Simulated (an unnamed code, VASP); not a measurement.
# WO3 in two plane-wave programs, part 3 of 3

Wanted: the spread between two codes on one cell, functional and k mesh. The cell is taken from a series of runs on this material, whose earlier steps may have relaxed, scaled, displaced or heated it; both programs get it as it stands.

VASP 6.6.1 and the unnamed code.

So far: The starting structure; VASP: zone-centre phonons, PBEsol.

### Step 3. The unnamed code: zone-centre phonons, PBEsol

Level of this step: the unnamed code beside VASP: Kohn-Sham DFT, plane waves, PBEsol (unnamed code).

The unnamed code runs on its default PAW (the set named soft_2) files.

The same cell, functional and mesh now go to the unnamed code, which takes its cutoff from its data sets.

input.yaml

```yaml
crystal:
  lattice:
    - [3.7993386601, 0.0, 0.0]
    - [0.0, 3.7993386601, 0.0]
    - [0.0, 0.0, 3.7993386601]
  atoms:
    - { symbol: W, position: [0.0, 0.0, 0.0] }
    - { symbol: O, position: [0.0, 0.0, 0.5] }
    - { symbol: O, position: [0.0, 0.5, 0.0] }
    - { symbol: O, position: [0.5, 0.0, 0.0] }
kpoints:
  mp_grid: { grid: [10, 10, 10] }
hamiltonian:
  xc: pbesol
scf:
  occupations: { method: fixed }
output:
  eigenvalues: true
phonons:
  method: dfpt
  dielectric: true
  rigid_motions: translations
```

Run with:

```console
dft run input.yaml --threads 2 --pin off --max-ram 5120MiB --backend cpu --events-out ev --progress --plain --runs-dir out
```

Numbers of over 12 decimals in the logs are rounded to 6 here.

Output:

```text
Engine: dft, aarch64-unknown-linux-gnu
Pseudopotentials: kind: paw
Pseudopotential: W, paw, valence charge 14, recommended cutoff 420 eV (normal), W.paw
Pseudopotential: O, paw, valence charge 6, recommended cutoff 420 eV (normal), O.paw
Functional definition: PBEsol
  exchange = pbesol_x
  correlation = pbesol_c
Crystal: 4 atoms, lattice volume = 54.843 Å³
Basis set: ecut = 420 eV, 1045 PW (Γ), exchange–correlation on 54×54×54 points (8 copies of the dense FFT grid, shifted against one another)
Bands: 20, of which v1, the nominal top of the filled ones, is band 16 counted from 1 (15 counted from 0)
Symmetry: 48 space group operations
k-points: 312 of 1000 (irreducible under 2 space group operations, time reversal used)
Non-local potential: W, projectors of the file, l = 0: 3, l = 1: 2, l = 2: 2, l = 3: 1
Non-local potential: O, projectors of the file, l = 0: 2, l = 1: 2, l = 2: 1
PAW form: soft (Blöchl's): semilocal exchange-correlation on the pseudo side does not see the compensation charge
PAW frozen core: W, regenerated for the run's functional, and the local potential with it (the file was generated under x = pbe(κ = 0.804, μ = 0.219515), c = pbe(β = 0.066725))
PAW frozen core: O, regenerated for the run's functional, and the local potential with it (the file was generated under x = pbe(κ = 0.804, μ = 0.219515), c = pbe(β = 0.066725))
PAW one-centre angular grid: W, 590 points (default); XC on 64 Gauss nodes
PAW one-centre angular grid: O, 110 points (default); XC on 64 Gauss nodes
Initial density: superposition of atomic densities (neutral atoms: chi_scale 0, normalization atom), corrected by the library's trained network
Initial wavefunctions: pseudopotential atomic-orbital guess
Functional: x = pbesol(κ = 0.804, μ = 0.123457), c = pbesol(β = 0.046)
SCF iter   1: F=—  HF=-11940.153733 eV  |F-HF|=—  |Δ(HF+E_count)|=         —  Δρ=1.74e-2  dr2=1.44e-1  ethr=1.77e-3  ⟨swp⟩=4.8  Hψ=27342  notcnv=0  defer=530
preconditioner: auto → Resta (q_TF=auto, 2.494 Å⁻¹)  ε∞=5.8  [insulator: Δε(μ)=0.334 eV  Ē_g=11.213 eV  n_scr=18 (ndim 8)  ℏωp=24.6 eV  f_vac=0.201  ε∞_Penn≈5.8]
SCF iter   2: F=—  HF=-11940.126654 eV  |F-HF|=—  |Δ(HF+E_count)|=   2.71e-2  Δρ=6.21e-3  dr2=1.93e-2  ethr=4.50e-4  ⟨swp⟩=2.4  Hψ=12131  notcnv=0  defer=535
SCF iter   3: F=—  HF=-11940.122841 eV  |F-HF|=—  |Δ(HF+E_count)|=   3.81e-3  Δρ=1.63e-3  dr2=7.07e-4  ethr=6.02e-5  ⟨swp⟩=2.0  Hψ=9697  notcnv=0  defer=599
SCF iter   4: F=—  HF=-11940.122801 eV  |F-HF|=—  |Δ(HF+E_count)|=   3.95e-5  Δρ=1.94e-4  dr2=2.18e-5  ethr=2.21e-6  ⟨swp⟩=2.0  Hψ=11881  notcnv=0  defer=599
SCF iter   5: F=—  HF=-11940.122821 eV  |F-HF|=—  |Δ(HF+E_count)|=   1.93e-5  Δρ=6.35e-5  dr2=4.60e-6  ethr=6.80e-8  ⟨swp⟩=2.9  Hψ=11959  notcnv=0  defer=111
SCF iter   6: F=—  HF=-11940.122822 eV  |F-HF|=—  |Δ(HF+E_count)|=   1.20e-6  Δρ=2.50e-5  dr2=7.40e-7  ethr=1.44e-8  ⟨swp⟩=2.7  Hψ=11073  notcnv=0  defer=34
SCF iter   7: F=—  HF=-11940.122823 eV  |F-HF|=—  |Δ(HF+E_count)|=   1.03e-6  Δρ=4.71e-6  dr2=1.17e-8  ethr=2.31e-9  ⟨swp⟩=2.1  Hψ=9505  notcnv=0  defer=39
SCF iter   8: F=—  HF=-11940.122823 eV  |F-HF|=—  |Δ(HF+E_count)|=   5.22e-8  Δρ=6.97e-7  dr2=2.90e-10  ethr=3.67e-11  ⟨swp⟩=2.1  Hψ=10125  notcnv=0  defer=39
SCF iter   9: F=-11940.122823 eV  HF=-11940.122823 eV  |F-HF|=1.13e-10  |Δ(HF+E_count)|=   2.06e-9  Δρ=1.74e-7  dr2=1.95e-11  ethr=1.00e-12  ⟨swp⟩=8.8  Hψ=37212  notcnv=0
SCF 1 converged in 9 iterations: F = -11940.122823 eV  dr2 = 1.95e-11
  greatest PAW one-centre occupation: 1.000 electrons in one spin orbital (limit 2), on the W atom at site 0 (counted from 0), in its partial waves of l = 0
DFPT response loops at Γ: preconditioner auto → none (the input reference at scf.mixing.eps_inf says where Resta's filter doesn't serve); β = 0.50; Broyden in place of MSR1
── the response to a field inside a basis, on 12×12×12 k-points: an SCF that follows is theirs, and a resumed run solves both again ──
Bands: 17, of which v1, the nominal top of the filled ones, is band 16 counted from 1 (15 counted from 0)
k-points: 56 of 1728
Initial density: handed on by an earlier stage of this run
Initial wavefunctions: pseudopotential atomic-orbital guess (no wavefunctions were taken with the density)
Eigensolver: Dense (56 Hₖ)
SCF iter   1: F=—  HF=-11940.125193 eV  |F-HF|=—  |Δ(HF+E_count)|=         —  Δρ=5.63e-4  dr2=2.81e-5  ethr=1.00e-1
preconditioner: auto → Resta (q_TF=auto, 2.494 Å⁻¹)  ε∞=7.6  [insulator: Δε(μ)=0.789 eV  Ē_g=9.569 eV  n_scr=18 (ndim 8)  ℏωp=24.6 eV  f_vac=0.197  ε∞_Penn≈7.6]
SCF iter   2: F=—  HF=-11940.125195 eV  |F-HF|=—  |Δ(HF+E_count)|=   1.22e-6  Δρ=2.68e-4  dr2=9.95e-6  ethr=8.77e-8
SCF iter   3: F=—  HF=-11940.125196 eV  |F-HF|=—  |Δ(HF+E_count)|=   1.84e-6  Δρ=1.07e-4  dr2=1.90e-6  ethr=3.11e-8
SCF iter   4: F=-11940.125197 eV  HF=-11940.125197 eV  |F-HF|=9.22e-9  |Δ(HF+E_count)|=   1.03e-7  Δρ=1.35e-5  dr2=7.09e-8  ethr=5.93e-9
SCF 1 converged in 4 iterations: F = -11940.125197 eV  dr2 = 7.09e-8
DFPT response loops at Γ: mixed as the last ones told, above
WARN: field response: ε∞ stands inside a basis, on 12×12×12 points; the force constants stand on the 10×10×10 k-mesh, whose period is 12.50 times the interband length at k = (0.0000, 0.0000, 0.0000), direct gap 1.621 eV, under 14: take them and everything formed from them as unconverged, and compare with a denser kpoints.mp_grid
SCF converged after 9 iterations
Free energy (F): -11940.122823 eV
Harris-Foulkes:  -11940.122823 eV  (|F-HF|=1.13e-10)
Internal energy: -11940.122823 eV  (E = F + TS)
E sigma→0 (E₀):  -11940.122823 eV
Fermi energy:    6.037780 eV
--- Per-component energies (eV) ---
  E_band       = -351.119051
  E_kinetic    = 968.858336
  E_local      = -2716.446504  (includes V_loc(G=0)·N_el)
  E_nonlocal   = 144.475580
  E_hartree    = 999.332101
  E_xc         = -480.188796
  E_vxc        = -514.148178  (∫ρ·V_xc dr)
  E_paw        = -8891.896799  (= ΣΔE_a)
  E_vpaw       = -232.529862  (= ΣTr[D̂ρ^β])
  E_aug_tail   = 0.007407  (compensation charges beyond the density's cutoff)
  E_ewald      = -1964.591803
  E_core_change = 0.327656  (= ΣΔE_core)
  E_smearing   = -0.000000  (= −TS)
  E_closure    = -0.000000  (closes the sum)
  Σ components = -11940.122823   (vs F -11940.122823, Δ=0.00e0)
--- Band table (eV; the first three rows and the last of 312) ---
  k-point 0: bands = [... 12 lower, 4.8484, 4.9986, 4.9986, 4.9986, 6.6195, 6.6195, 6.6195, 11.7291]
  k-point 1: bands = [... 12 lower, 4.6457, 4.8174, 4.9563, 4.9563, 6.6248, 7.1537, 7.1537, 11.7303]
  k-point 2: bands = [... 12 lower, 4.1267, 4.7395, 4.9552, 4.9552, 6.6388, 8.1439, 8.1439, 11.7336]
  k-point 311: bands = [... 12 lower, 0.5757, 6.0378, 6.0378, 6.0378, 11.5830, 11.5830, 11.5830, 15.1401]
--- Phonons (Γ-DFPT): 3 representative perturbations + reference, on 312 of 1000 k-points (Σ response iterations 9) ---
  k mesh reduced under 2 symmetry operations, with k and −k counted as one. Each operation leaves every solved perturbation unchanged. A smaller set is not considered because the run solves the response to a homogeneous field
  ASR residual: 4.637e-4 → 0.000e0 eV/Å²; symmetrization residual: 5.604e-6 eV/Å²
  ASR residual per site (eV/Å²): 2.85e-4 4.64e-4 4.64e-4 4.64e-4
  Γ frequencies (cm⁻¹): -275.46 -275.46 -275.46 0.00 0.00 0.00 228.05 228.05 228.05 572.89 572.89 572.89
  ε∞ (high-frequency dielectric tensor):
        9.245865     0.000000     0.000000
        0.000000     9.245865    -0.000000
        0.000000    -0.000000     9.245865
  softest optical mode at Γ: -275.46 cm⁻¹; the repairs (sum rule, projections) moved no ω² at Γ by more than (3.00 cm⁻¹)²
  Born effective charges Z* (e; rows j = field, columns β = displacement):
    site 0:
        13.23197   -0.00000    0.00000
        -0.00000   13.23197   -0.00000
         0.00000    0.00000   13.23197
    site 1:
        -1.75555    0.00000    0.00000
        -0.00000   -1.75555   -0.00000
        -0.00000    0.00000   -9.72087
    site 2:
        -1.75555    0.00000    0.00000
         0.00000   -9.72087    0.00000
        -0.00000    0.00000   -1.75555
    site 3:
        -9.72087   -0.00000    0.00000
        -0.00000   -1.75555    0.00000
        -0.00000    0.00000   -1.75555
  Z* charge neutrality: 3.946e-3 e pre-enforcement
  solved inside a basis spanned on kpoints, on 12×12×12 k-points, its susceptibility summed on 16×16×16: ε∞ is read to err by 4.7e-2, Z* by 1.3e-1 e (field_mesh: kpoints solves on kpoints); Z* is corrected for what the basis lacks
  optical modes at Γ without the LO–TO term, one row a degenerate level:
      ω (cm⁻¹)  modes    IR ((D/Å)²/amu)
       -275.46      3           346.6168
        228.05      3             0.0000
        572.89      3           154.7554
  optical modes at Γ + LO–TO along q̂ = [1.0000, 0.0000, 0.0000]:
      ω (cm⁻¹)  modes    IR ((D/Å)²/amu)
       -275.46      2           231.0778
        228.05      3             0.0000
        382.05      1            14.4896
        572.89      2           103.1703
        899.62      1           152.6344
  optical modes at Γ + LO–TO along q̂ = [0.0000, 1.0000, 0.0000]:
      ω (cm⁻¹)  modes    IR ((D/Å)²/amu)
       -275.46      2           231.0778
        228.05      3             0.0000
        382.05      1            14.4896
        572.89      2           103.1703
        899.62      1           152.6344
  optical modes at Γ + LO–TO along q̂ = [0.0000, 0.0000, 1.0000]:
      ω (cm⁻¹)  modes    IR ((D/Å)²/amu)
       -275.46      2           231.0778
        228.05      3             0.0000
        382.05      1            14.4896
        572.89      2           103.1703
        899.62      1           152.6344
```

Run time: 2 min. Hardware: 2 threads of Arm Neoverse V1, shared host.

Reading the cycles: dr2 is the Hartree energy of the density residual (eV), the measure of convergence; HF is the Harris–Foulkes estimate of the energy, which meets the free energy F at convergence.

### Step 4. Differences

Known differences besides the potentials themselves: fixed occupations in the unnamed code, narrow Gaussian smearing in VASP; VASP's response is taken on the typed mesh, the unnamed code refines its own for the field response alone; the data sets hold 32 valence electrons in the unnamed code (on its default PAW (the set named soft_2) files) and 24 in VASP; the cutoff is 420 eV in the unnamed code and 600 eV in VASP; the unnamed code makes its cores anew for this functional, VASP keeps those of its PBE data sets. Total energies have different zeros and are not compared.

Compared:

| quantity | unnamed code | VASP | difference |
| --- | --- | --- | --- |
| ε∞ xx | 9.25 | 10.34 | -10.58 % |
| ε∞ yy | 9.25 | 10.34 | -10.58 % |
| ε∞ zz | 9.25 | 10.34 | -10.58 % |
| Born charge of W1 (mean of the diagonal) (e) | 13.23 | 13.92 | -0.69 |
| Born charge of O2 (mean of the diagonal) (e) | -4.41 | -4.64 | +0.23 |
| optical mode 1 to 3 (imaginary, printed as negative) (cm⁻¹) | -275.5 | -261.7 | -13.8 |
| optical mode 4 to 6 (cm⁻¹) | 228.1 | 224.1 | +1.75 % |
| optical mode 7 to 9 (cm⁻¹) | 572.9 | 591.0 | -3.07 % |

Modes are paired by rising frequency, not by their patterns, so a pair may set unlike modes beside each other; they are those without the splitting of longitudinal modes.

### Step 5. What came out

| Quantity | Value |
| --- | --- |
| difference in ε∞ xx (zone-centre phonons, PBEsol) | -11 % |

What this shows: The difference in ε∞ xx is -11 % (zone-centre phonons, PBEsol), beyond the 5 % picked in this series as the mark of a large difference. The data sets hold unlike numbers of valence electrons (32 in the unnamed code and 24 in VASP), so part of the differences may come from the potentials. What causes the difference of the zone-centre phonons, PBEsol pair stays open here. Such differences can come from data sets, numerical settings and the points named under the comparisons, not from the functional's error against experiment.

### Going back: too coarse a k mesh for the dielectric tensor

The run discussed here is shown in an earlier part, not in this one.

The dielectric tensor of VASP's phonon run of WO3 at PBEsol comes from a 10×10×10 mesh. It converges far more slowly with the k mesh than the energy does, because the transitions with the least energy weigh most and often lie in a small part of the zone. VASP doesn't warn of that, so only denser meshes can show it.

The rerun has a denser mesh (without the modes, to save time). Changes to INCAR:

```diff
-IBRION = 8
-KPAR = 2
+KPAR = 8
```

KPOINTS:

```
Automatic mesh
0
Gamma
20 20 20
0 0 0
```

KPAR shares the k points among the ranks. The runs of the test:

| run | k mesh | ε∞ xx | Born charge xx of the first W (e) |
| --- | --- | --- | --- |
| first run | 10×10×10 | 10.340 | 13.920 |
| the same again | 10×10×10 | 10.340 | 13.920 |
| test | 15×15×15 | 10.005 | 13.755 |
| rerun | 20×20×20 | 9.974 | 13.744 |

The last two rows agree within 0.031 in ε∞ and 0.012 e, so these results are converged in this setting to about that. The first run was on 2 MPI ranks of Intel Xeon 6975P-C (Granite Rapids), shared host. The new runs used another build of VASP 6.6.1, on 8 MPI ranks of AMD EPYC (Zen 3) in a virtual machine, shared host.

ε∞ xx goes from 10.340 to 9.974 (-3.5 %). The new values replace the first ones. The other numbers above are still those of the first settings.

Beside the unnamed code, whose run is unchanged and keeps its own mesh (differences are the unnamed code less VASP):

| quantity | unnamed code | VASP, first | VASP, rerun | difference, first | difference, rerun |
| --- | --- | --- | --- | --- | --- |
| ε∞ xx | 9.246 | 10.340 | 9.974 | -1.094 | -0.728 |
| mean Born charge of the first W (e) | 13.232 | 13.920 | 13.744 | -0.688 | -0.512 |
| mean Born charge of the first O (e) | -4.411 | -4.640 | -4.581 | +0.229 | +0.171 |

The rerun lies closer to the unnamed code in every row, so VASP's set-up was at least part of the first difference there.

[Lines on the potential files, build, host, timing and source positions are cut from VASP's logs without a mark.]

[Logs are printed without paths, hosts, clocks, repeated set-up lines and the standing remarks that a program may print on its own settings, such as how far it seeks lower states.]

[Hosts, paths, dates, database ids (printed as entryN), source tags and the programs' standing remarks are cut or masked in the printed files.]

[VASP runs that did not converge can be left out without a line of their own.]
